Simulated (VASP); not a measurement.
**NaCl: excitons from the Bethe-Salpeter equation**

Aim: the optical spectrum of NaCl with the electron-hole interaction. The cell is of the rock-salt type, one of the forms listed for this formula, which need not be the common one. The start is a cell from a database of measured crystal structures.

Method: PBE; plane waves and PAW (Na_sv_GW, Cl_GW), in the first sound run; inputs show where later runs differ, in VASP 6.6.1.

Most raw output is cut from this account.

The database entry behind the starting cell differs from later determinations by our own check (an axis about 0.4 % short against later determinations), so it need not match the best structure at ambient conditions.

## 1. Starting point

The structure is cubic, space group Fm-3m (No. 225). The conventional cell has a = 5.620 Å, b = 5.620 Å, c = 5.620 Å, α = 90.00°, β = 90.00°, γ = 90.00°. Na has 6 Cl at 2.81 Å nearest. Nearest to Cl lie 6 Na at 2.81 Å. Farther neighbours and most contacts between anions are not listed.

## 2. Ground state

The orbitals come from a self-consistent PBE run with a tight EDIFF and a narrow smearing. KPOINTS_OPT adds the bands along a path, which shows whether the mesh holds the band edges.

Contents of INCAR:

```
SYSTEM = NaCl
PREC = Accurate
ENCUT = 400
EDIFF = 1E-08
NELM = 100
ISMEAR = 0
SIGMA = 0.01
LREAL = .FALSE.
ALGO = Normal
GGA = PE
NBANDS = 14
LORBIT = 11
LWAVE = .TRUE.
LCHARG = .FALSE.
KPAR = 8
```

Contents of POSCAR:

```
NaCl
1.0
    0.0000000000      2.8100000000      2.8100000000
    2.8100000000      0.0000000000      2.8100000000
    2.8100000000      2.8100000000      0.0000000000
Na Cl
1 1
Direct
    0.0000000000      0.0000000000      0.0000000000
    0.5000000000      0.5000000000      0.5000000000
```

Contents of KPOINTS:

```
Automatic mesh
0
Gamma
6 6 6
0 0 0
```

Contents of KPOINTS_OPT:

```
Line mode
12
Line-mode
Reciprocal
  0.00000000   0.00000000   0.00000000 GAMMA
  0.50000000   0.00000000   0.50000000 X

  0.50000000   0.00000000   0.50000000 X
  0.50000000   0.25000000   0.75000000 W

  0.50000000   0.25000000   0.75000000 W
  0.37500000   0.37500000   0.75000000 K

  0.37500000   0.37500000   0.75000000 K
  0.00000000   0.00000000   0.00000000 GAMMA

  0.00000000   0.00000000   0.00000000 GAMMA
  0.50000000   0.50000000   0.50000000 L

  0.50000000   0.50000000   0.50000000 L
  0.62500000   0.25000000   0.62500000 U

  0.62500000   0.25000000   0.62500000 U
  0.50000000   0.25000000   0.75000000 W

  0.50000000   0.25000000   0.75000000 W
  0.50000000   0.50000000   0.50000000 L

  0.50000000   0.50000000   0.50000000 L
  0.37500000   0.37500000   0.75000000 K

  0.62500000   0.25000000   0.62500000 U
  0.50000000   0.00000000   0.50000000 X
```

PAW data sets: Na_sv_GW and Cl_GW (PBE family, release 64).

On the command line:

```
> mpirun -np 8 vasp_std
```

Wall time 17 s (8 MPI ranks of Intel Xeon Platinum 8259CL at 2.50GHz (Skylake/Cascade Lake), shared host); peak memory 1.3 GiB; 2 min of CPU time.

This step gave:

```yaml
free_energy_toten: -8.850 eV
fermi_energy: -0.7601 eV
pressure: 0.07402 GPa
least_gap_on_mesh_and_path: 5.156 eV
least_direct_gap_on_mesh_and_path: 5.156 eV
```

The highest empty bands on the path are converged less tightly, to about 0.1 eV. The electronic bands at the labelled points (eV, zero at the valence-band top; v1 is the highest filled band, c1 the lowest empty one):

| point | v3 | v2 | v1 | c1 | c2 | c3 | c4 |
| --- | --- | --- | --- | --- | --- | --- | --- |
| Γ | 0.00 | 0.00 | 0.00 | 5.16 | 11.05 | 11.05 | 11.05 |
| 0.45 of the way | -0.96 | -0.28 | -0.28 | 6.90 | 9.28 | 11.04 | 12.19 |
| X | -1.69 | -0.61 | -0.61 | 7.56 | 8.04 | 11.40 | 14.88 |
| 0.45 of the way | -1.58 | -0.77 | -0.68 | 7.99 | 8.45 | 10.97 | 12.94 |
| W | -1.21 | -1.21 | -0.76 | 8.85 | 9.70 | 9.70 | 11.37 |
| 0.55 of the way | -1.38 | -1.12 | -0.61 | 8.52 | 9.12 | 10.36 | 12.02 |
| K | -1.43 | -1.13 | -0.50 | 8.24 | 9.04 | 10.59 | 12.75 |
| 0.45 of the way | -1.33 | -0.56 | -0.19 | 7.59 | 9.64 | 10.55 | 11.79 |
| Γ | 0.00 | 0.00 | 0.00 | 5.16 | 11.05 | 11.05 | 11.05 |
| 0.45 of the way | -0.98 | -0.12 | -0.12 | 6.46 | 10.05 | 11.36 | 11.36 |
| L | -1.95 | -0.27 | -0.27 | 7.28 | 10.72 | 10.92 | 10.92 |
| 0.55 of the way | -1.70 | -0.76 | -0.37 | 8.18 | 9.67 | 10.38 | 11.66 |
| U | -1.43 | -1.13 | -0.50 | 8.24 | 9.04 | 10.59 | 12.75 |
| 0.55 of the way | -1.36 | -1.12 | -0.65 | 8.61 | 9.17 | 10.27 | 11.85 |
| W | -1.21 | -1.21 | -0.76 | 8.85 | 9.70 | 9.70 | 11.37 |
| 0.45 of the way | -1.63 | -0.84 | -0.45 | 8.50 | 9.44 | 10.20 | 11.78 |
| L | -1.95 | -0.27 | -0.27 | 7.28 | 10.72 | 10.92 | 10.92 |
| 0.45 of the way | -1.78 | -0.63 | -0.35 | 7.97 | 9.88 | 10.50 | 11.45 |
| K | -1.43 | -1.13 | -0.50 | 8.24 | 9.04 | 10.59 | 12.75 |
| jump to U | -1.43 | -1.13 | -0.50 | 8.24 | 9.04 | 10.59 | 12.75 |
| 0.45 of the way | -1.61 | -0.80 | -0.57 | 7.83 | 8.37 | 11.11 | 13.62 |
| X | -1.69 | -0.61 | -0.61 | 7.56 | 8.04 | 11.40 | 14.88 |

Of the projections kept (Na, Cl), the largest for each band there, as a share of the weight inside these atoms' spheres; weight between the spheres isn't counted:

| point | v3 | v2 | v1 | c1 | c2 | c3 | c4 |
| --- | --- | --- | --- | --- | --- | --- | --- |
| Γ | Cl 0.99 | Cl 0.99 | Cl 0.99 | Cl 0.85 | Cl 0.79 | Cl 0.79 | Cl 0.79 |
| X | Cl 0.95 | Cl 0.97 | Cl 0.97 | Cl 0.70 | Cl 0.73 | Cl 0.81 | Na 0.50 |
| W | Cl 0.96 | Cl 0.96 | Cl 0.99 | Cl 0.78 | Cl 0.83 | Cl 0.83 | Na 0.52 |
| K | Cl 0.95 | Cl 0.98 | Cl 0.98 | Cl 0.64 | Cl 0.85 | Cl 0.83 | Cl 0.60 |
| Γ | Cl 0.99 | Cl 0.99 | Cl 0.99 | Cl 0.85 | Cl 0.79 | Cl 0.79 | Cl 0.79 |
| L | Cl 0.98 | Cl 0.99 | Cl 0.99 | Cl 0.60 | Cl 0.90 | Cl 0.58 | Cl 0.58 |

The cell has a gap of 5.16 eV on mesh and path.

## 3. Empty bands

The next step needs empty bands that the ground-state run didn't converge, so the Hamiltonian is diagonalised exactly for NBANDS bands, in a single step. LOPTICS writes the k-derivatives of the orbitals (WAVEDER), which give the long-wavelength limit of the screening.

Contents of INCAR:

```
SYSTEM = NaCl
PREC = Accurate
ENCUT = 400
ISMEAR = 0
SIGMA = 0.01
LREAL = .FALSE.
GGA = PE
NBANDS = 104
ALGO = Exact
NELM = 1
LWAVE = .TRUE.
LCHARG = .FALSE.
LOPTICS = .TRUE.
NEDOS = 1000
CSHIFT = 0.1
```

POSCAR is that of step 2.

KPOINTS is that of step 2.

On the command line:

```
> mpirun -np 8 vasp_std
```

It took 11 s on 8 MPI ranks; peak memory 1.2 GiB.

The gap is read on the k-mesh alone, so it is an upper bound where the band edges lie off the mesh, and a coarse mesh can show a gap where there is none.

This step gave:

```yaml
gap_on_the_k_mesh: 5.156 eV
least_direct_gap_on_the_k_mesh: 5.156 eV
```

WAVECAR now holds 104 bands for 16 electrons. Its independent-particle dielectric tensor has xx, yy, zz = 2.8, 2.8, 2.8 on this mesh. It isn't tested for convergence in mesh or bands and lacks local fields, and at a small direct gap a coarse mesh makes it too large, which overscreens the GW step.

## 4. G0W0

This step: G0W0 on PBE; plane waves and PAW (Na_sv_GW, Cl_GW) (VASP 6.6.1).

One pass of GW corrects the levels to first order, with G and W from the starting orbitals. LWAVE keeps the quasiparticle levels in WAVECAR, and the W files hold the screened interaction for the next step.

Contents of INCAR:

```
SYSTEM = NaCl
PREC = Accurate
ENCUT = 400
ISMEAR = 0
SIGMA = 0.01
LREAL = .FALSE.
GGA = PE
NBANDS = 104
ALGO = EVGW0
NELMGW = 1
ENCUTGW = 100
NOMEGA = 48
PRECFOCK = Fast
NBANDSGW = 16
LWAVE = .TRUE.
LCHARG = .FALSE.
```

POSCAR is that of step 3.

KPOINTS is that of step 3.

On the command line:

```
> mpirun -np 8 vasp_std
```

Run time: 2.7 min. Hardware: 8 MPI ranks; peak memory 1.9 GiB.

This step gave:

```
quasiparticle gap on the mesh                 : 7.895 eV
smallest direct quasiparticle gap on the mesh : 7.895 eV
gap of the starting orbitals on the mesh      : 5.156 eV
```

GW takes the gap from 5.156 to 7.895 eV. The value holds for 104 bands, ENCUTGW = 100 eV and this mesh, and isn't shown to be converged in them.

## 5. BSE, Tamm-Dancoff

This step: BSE on G0W0 on PBE; plane waves and PAW (Na_sv_GW, Cl_GW) (VASP 6.6.1).

The Bethe-Salpeter equation adds the screened attraction of electron and hole to the quasiparticle pairs; ANTIRES = 0 leaves out the coupling to antiresonant pairs.

Contents of INCAR:

```
SYSTEM = NaCl
PREC = Accurate
ENCUT = 400
ISMEAR = 0
SIGMA = 0.01
LREAL = .FALSE.
GGA = PE
NBANDS = 104
ALGO = BSE
NBANDSO = 4
NBANDSV = 4
OMEGAMAX = 25
NEDOS = 1000
CSHIFT = 0.1
PRECFOCK = Fast
LWAVE = .FALSE.
LCHARG = .FALSE.
ENCUTGW = 100
ANTIRES = 0
```

POSCAR is that of step 4.

KPOINTS is that of step 4.

On the command line:

```
> mpirun -np 8 vasp_std
```

Wall time 53 s (8 MPI ranks); peak memory 2.3 GiB; 6.6 min of CPU time.

This step gave:

| Item | Value |
| --- | --- |
| lowest excitation | 6.904 eV |
| direct gap less the lowest excitation | 0.9915 eV |

The imaginary dielectric function, xx has structure finer than the step of the table below, so its rows give means over 1 eV, whole bins alone (the curve runs from 0 to 25 eV). Peaks (eV: height): 6.9: 6.00, 7.6: 8.52, 8.8: 6.38, 10.3: 4.54, 11.4: 3.87, 12.6: 3.97.

From 4 filled and 4 empty bands alone, without any pair above OMEGAMAX = 25 eV, so strength is missing wherever others contribute; lines are broadened by CSHIFT, which also makes the tail under the first line. The imaginary dielectric function, xx by photon energy; means over each step:

| photon energy (eV) | imaginary dielectric function, xx |
| --- | --- |
| 1 | 0.00334 |
| 2 | 0.00732 |
| 3 | 0.0129 |
| 4 | 0.0227 |
| 5 | 0.0457 |
| 6 | 0.169 |
| 7 | 2.48 |
| 8 | 2.39 |
| 9 | 2.55 |
| 10 | 3.01 |
| 11 | 2.93 |
| 12 | 2.34 |
| 13 | 2.50 |
| 14 | 1.53 |
| 15 | 0.881 |
| 16 | 0.317 |
| 17 | 0.0837 |
| 18 | 0.0245 |
| 19 | 0.0140 |
| 20 | 0.0251 |
| 21 | 0.0326 |
| 22 | 0.0282 |
| 23 | 0.0140 |
| 24 | 0.00815 |

Some of the lowest 40 states alone, with states under 2.5 meV apart joined, scaled to the strongest line shown. Lines of the exciton spectrum (strongest = 100):

| position (eV) | lines merged | oscillator strength |
| --- | --- | --- |
| 6.904 | 3 | 72 |
| 7.570 | 3 | 100 |
| 7.945 | 3 | 0.0 |
| 7.966 | 2 | 0.0 |
| 8.050 | 3 | 0.0 |
| 8.078 | 3 | 0.0 |
| 8.081 | 2 | 0.0 |
| 8.362 | 3 | 19 |
| 8.409 | 3 | 0.0 |
| 8.466 | 3 | 0.0 |
| 8.479 | 3 | 0.0 |
| 8.569 | 1 | 0.0 |
| 8.646 | 3 | 1.9 |
| 8.688 | 1 | 0.0 |
| 8.692 | 3 | 0.0 |

The lowest excitation lies at 6.904 eV, -991 meV against the direct gap of these orbitals. No second mesh in this session tests these energies, peaks and heights.

## 6. Without the electron-hole attraction

This step: BSE on G0W0 on PBE, without the electron-hole attraction; plane waves and PAW (Na_sv_GW, Cl_GW) (VASP 6.6.1).

LADDER = .FALSE. removes the attraction and keeps the local fields, which shows what the attraction does.

INCAR, as its differences from that of step 5:

```diff
@@ -19 +19,2 @@
 ANTIRES = 0
+LADDER = .FALSE.
```

POSCAR is that of step 5.

KPOINTS is that of step 5.

On the command line:

```
> mpirun -np 8 vasp_std
```

It took 34 s on 8 MPI ranks; peak memory 2.2 GiB.

This step gave:

```
lowest excitation : 7.898 eV
```

The imaginary dielectric function, xx has structure finer than the step of the table below, so its rows give means over 1 eV, whole bins alone (the curve runs from 0 to 25 eV). Peaks (eV: height): 10.7: 2.99, 11.1: 3.68, 12.5: 2.88, 14.8: 3.52, 15.8: 6.19, 17.7: 11.8.

From 4 filled and 4 empty bands alone, without any pair above OMEGAMAX = 25 eV, so strength is missing wherever others contribute; lines are broadened by CSHIFT, which also makes the tail under the first line. The imaginary dielectric function, xx by photon energy; means over each step:

photon energy (eV), imaginary dielectric function, xx and a bar:
```
        1        0.0 
        2        0.0 
        3        0.0 
        4        0.0 
        5        0.0 
        6        0.0 
        7        0.0 
        8        0.2 ##
        9        0.8 #######
       10        1.2 ###########
       11        2.4 #######################
       12        2.3 #####################
       13        1.8 #################
       14        1.7 ###############
       15        2.0 ###################
       16        3.2 ##############################
       17        2.2 ####################
       18        3.2 ##############################
       19        0.1 #
       20        0.0 
       21        0.0 
       22        0.0 
       23        0.0 
       24        0.0
```

The lowest excitation lies at 7.898 eV, +994 meV against the Tamm-Dancoff singlet. No second mesh in this session tests these energies, peaks and heights.

## 7. Independent quasiparticles

This step: BSE on G0W0 on PBE, independent quasiparticles; plane waves and PAW (Na_sv_GW, Cl_GW) (VASP 6.6.1).

With LADDER and LHARTREE off the pairs don't interact at all, so the lowest line must equal the direct gap.

INCAR, as its differences from that of step 6:

```diff
@@ -20 +20,2 @@
 LADDER = .FALSE.
+LHARTREE = .FALSE.
```

POSCAR is that of step 6.

KPOINTS is that of step 6.

On the command line:

```
> mpirun -np 8 vasp_std
```

The job ended after 17 s (8 MPI ranks; peak memory 2.1 GiB; 2 min of CPU time).

Numbers from this step:

```yaml
lowest_excitation: 7.895 eV
```

The imaginary dielectric function, xx has structure finer than the step of the table below, so its rows give means over 0.5 eV, whole bins alone (the curve runs from 0 to 25 eV). Peaks (eV: height): 10.64: 3.28, 11.14: 4.67, 11.96: 3.89, 12.46: 5.71, 14.14: 4.55, 14.59: 4.35, 15.47: 3.82.

From 4 filled and 4 empty bands alone, without any pair above OMEGAMAX = 25 eV, so strength is missing wherever others contribute; lines are broadened by CSHIFT, which also makes the tail under the first line. Table of imaginary dielectric function, xx by photon energy; means over each step:

| photon energy (eV) | imaginary dielectric function, xx |
| --- | --- |
| 0.5 | 7.3e-4 |
| 1.0 | 0.00151 |
| 1.5 | 0.00231 |
| 2.0 | 0.00316 |
| 2.5 | 0.00412 |
| 3.0 | 0.00516 |
| 3.5 | 0.00636 |
| 4.0 | 0.00778 |
| 4.5 | 0.00950 |
| 5.0 | 0.0116 |
| 5.5 | 0.0144 |
| 6.0 | 0.0183 |
| 6.5 | 0.0241 |
| 7.0 | 0.0348 |
| 7.5 | 0.0833 |
| 8.0 | 0.273 |
| 8.5 | 0.294 |
| 9.0 | 1.09 |
| 9.5 | 0.731 |
| 10.0 | 1.63 |
| 10.5 | 2.25 |
| 11.0 | 3.02 |
| 11.5 | 3.44 |
| 12.0 | 3.02 |
| 12.5 | 4.47 |
| 13.0 | 3.14 |
| 13.5 | 3.48 |
| 14.0 | 4.19 |
| 14.5 | 3.45 |
| 15.0 | 2.33 |
| 15.5 | 2.72 |
| 16.0 | 1.12 |
| 16.5 | 0.701 |
| 17.0 | 0.666 |
| 17.5 | 0.344 |
| 18.0 | 0.0914 |
| 18.5 | 0.0547 |
| 19.0 | 0.0293 |
| 19.5 | 0.0222 |
| 20.0 | 0.0177 |
| 20.5 | 0.0147 |
| 21.0 | 0.0126 |
| 21.5 | 0.0107 |
| 22.0 | 0.00944 |
| 22.5 | 0.00840 |
| 23.0 | 0.00724 |
| 23.5 | 0.00648 |
| 24.0 | 0.00582 |
| 24.5 | 0.00528 |

The lowest excitation lies at 7.895 eV, +992 meV against the Tamm-Dancoff singlet. No second mesh in this session tests these energies, peaks and heights.

## 8. Summary

This step: BSE on G0W0 on PBE; plane waves and PAW (VASP 6.6.1).

No new run; the numbers come from the runs before.

Cost is wall time times ranks on a shared host, for this step alone, without the steps before it. Excitations by level:

| level | first excitation (eV) | cost (core minutes) |
| --- | --- | --- |
| BSE, Tamm-Dancoff | 6.904 | 7.07 |
| without the electron-hole attraction | 7.898 | 4.53 |
| independent quasiparticles | 7.895 | 2.24 |

## 9. Outcome

| Item | Value |
| --- | --- |
| BSE, Tamm-Dancoff | lowest vertical excitation 6.904 eV; direct gap 7.895 eV |
| without the electron-hole attraction | lowest vertical excitation 7.898 eV; direct gap 7.895 eV |
| independent quasiparticles | lowest vertical excitation 7.895 eV; direct gap 7.895 eV |

**Reading.** The Bethe-Salpeter equation puts the lowest vertical singlet excitation at 6.904 eV, 0.99 eV below the direct gap of 7.895 eV; the states within 10 meV of it carry 72 % of the strength of the strongest such group among the lowest 40 states. The attraction moves the centre of weight of eps2 xx over the computed range by -3.62 eV against the run without the attraction. The spectra were run on one mesh, so the distance from the gap isn't shown to be converged; coarse meshes tend to overstate it. Bands, response cutoff and mesh of the GW step weren't tested in this session. Only the bands set by NBANDSO and NBANDSV form pairs, and any pair above OMEGAMAX = 25 eV is dropped, so the spectrum is that of this window; the window can cut degenerate bands. Not tabulated here, as repeats of values shown or as unfit to read for their mesh, reference level or band range: eps2 curves (empty bands); eps1 curves and static values (BSE, empty bands, independent quasiparticles, without the electron-hole attraction); line lists of runs without attraction (independent quasiparticles, without the electron-hole attraction).

## A fault in the set-up: too few frequencies

One setting of the run of step 4 needs a second look, although the log doesn't warn of it: the frequency grid. The input set NOMEGA = 48 and nothing else about the grid, which reaches 189 eV with a spacing of 1.51 eV near 10 eV. Unless CSHIFT is set, fewer frequencies also mean a wider broadening of the response, and a wide broadening shifts the quasiparticle levels.

The rerun takes more frequencies, sets the end of the grid's dense part (OMEGAMAX), and fixes CSHIFT so that grid and broadening can be tested one at a time. After a fresh ground state and empty bands, the GW step runs with these changes:

```diff
-NOMEGA = 48
+NOMEGA = 384
+MAXMEM = 1400
+OMEGAMAX = 30
+CSHIFT = 0.2
```

MAXMEM only caps each rank's memory. Started by `mpirun -np 8 vasp_std`, it gives these band edges in OUTCAR:

```text
 k-point   1 :       0.0000    0.0000    0.0000
  band No.  KS-energies  QP-energies   sigma(KS)   V_xc(KS)     V^pw_x(r,r')   Z            occupation Imag(sigma)
    ...
      8      -0.8754      -2.6539     -16.7629     -14.5356     -18.8681       0.7985       2.0000       0.0265
      9       4.2803       5.1954      -7.0999      -8.1647      -4.1182       0.8595       0.0000      -0.0298
```

The series that tests it:

| run | NOMEGA | OMEGAMAX (eV) | CSHIFT (eV) | spacing near 10 eV (eV) | gap (eV) | wall time |
| --- | --- | --- | --- | --- | --- | --- |
| first run | 48 | default | default | 1.51 | 7.895 | 2.7 min |
| the same again | 48 | default | default | 1.51 | 7.895 | 1.9 min |
| test | 192 | 30 | 0.4 | 0.30 | 7.853 | 2.1 min |
| test | 192 | 30 | 0.2 | 0.30 | 7.857 | 2.1 min |
| rerun | 384 | 30 | 0.2 | 0.15 | 7.849 | 2.2 min |

Doubling the grid from 192 to 384 points moves the gap by 7 meV. Halving the broadening from 0.4 to 0.2 eV moves it by 4 meV. So the frequency integration is now good to about 0.02 eV. Differences are taken before rounding. The first run was on 8 MPI ranks of Intel Xeon Platinum 8259CL at 2.50GHz (Skylake/Cascade Lake), shared host. The new runs used another build of VASP 6.6.1, on 8 MPI ranks of AMD EPYC (Zen 3) in a virtual machine, shared host.

The Bethe-Salpeter steps read the quasiparticle levels and the screening, so they were run again on the new ones:

| step | lowest excitation, first (eV) | rerun (eV) | below the direct gap, first (eV) | below it, rerun (eV) | wall time |
| --- | --- | --- | --- | --- | --- |
| BSE, Tamm-Dancoff | 6.904 | 6.861 | 0.991 | 0.989 | 53 s → 42 s |
| without the electron-hole attraction | 7.898 | 7.852 | -0.003 | -0.003 | 34 s → 32 s |
| independent quasiparticles | 7.895 | 7.849 | 0.000 | 0.000 | 17 s → 14 s |

The quasiparticle gap on this mesh is 7.85 eV, not 7.90 eV: the first grid put it 0.05 eV too high. The GW correction to the starting gap is +2.69 eV in place of +2.74 eV. Anything else that rests on VASP's first quasiparticle levels still carries the first grid's error. Convergence in the bands, the response cutoff and the k mesh is a separate matter, which this test doesn't settle.

[Lines on the potential files, build, host, timing and source positions are cut from VASP's logs without a mark.]

[Logs are printed without paths, hosts, clocks, repeated set-up lines and the standing remarks that a program may print on its own settings, such as how far it seeks lower states.]

[Hosts, paths, dates, database ids (printed as entryN), source tags and the programs' standing remarks are cut or masked in the printed files.]

[Pressures printed for these runs are not shown converged in the cutoff: they can be off by several GPa and have the wrong sign.]

[In band tables of VASP the shares of atoms and orbitals are scaled to a sum of 1 inside the atoms' spheres.]
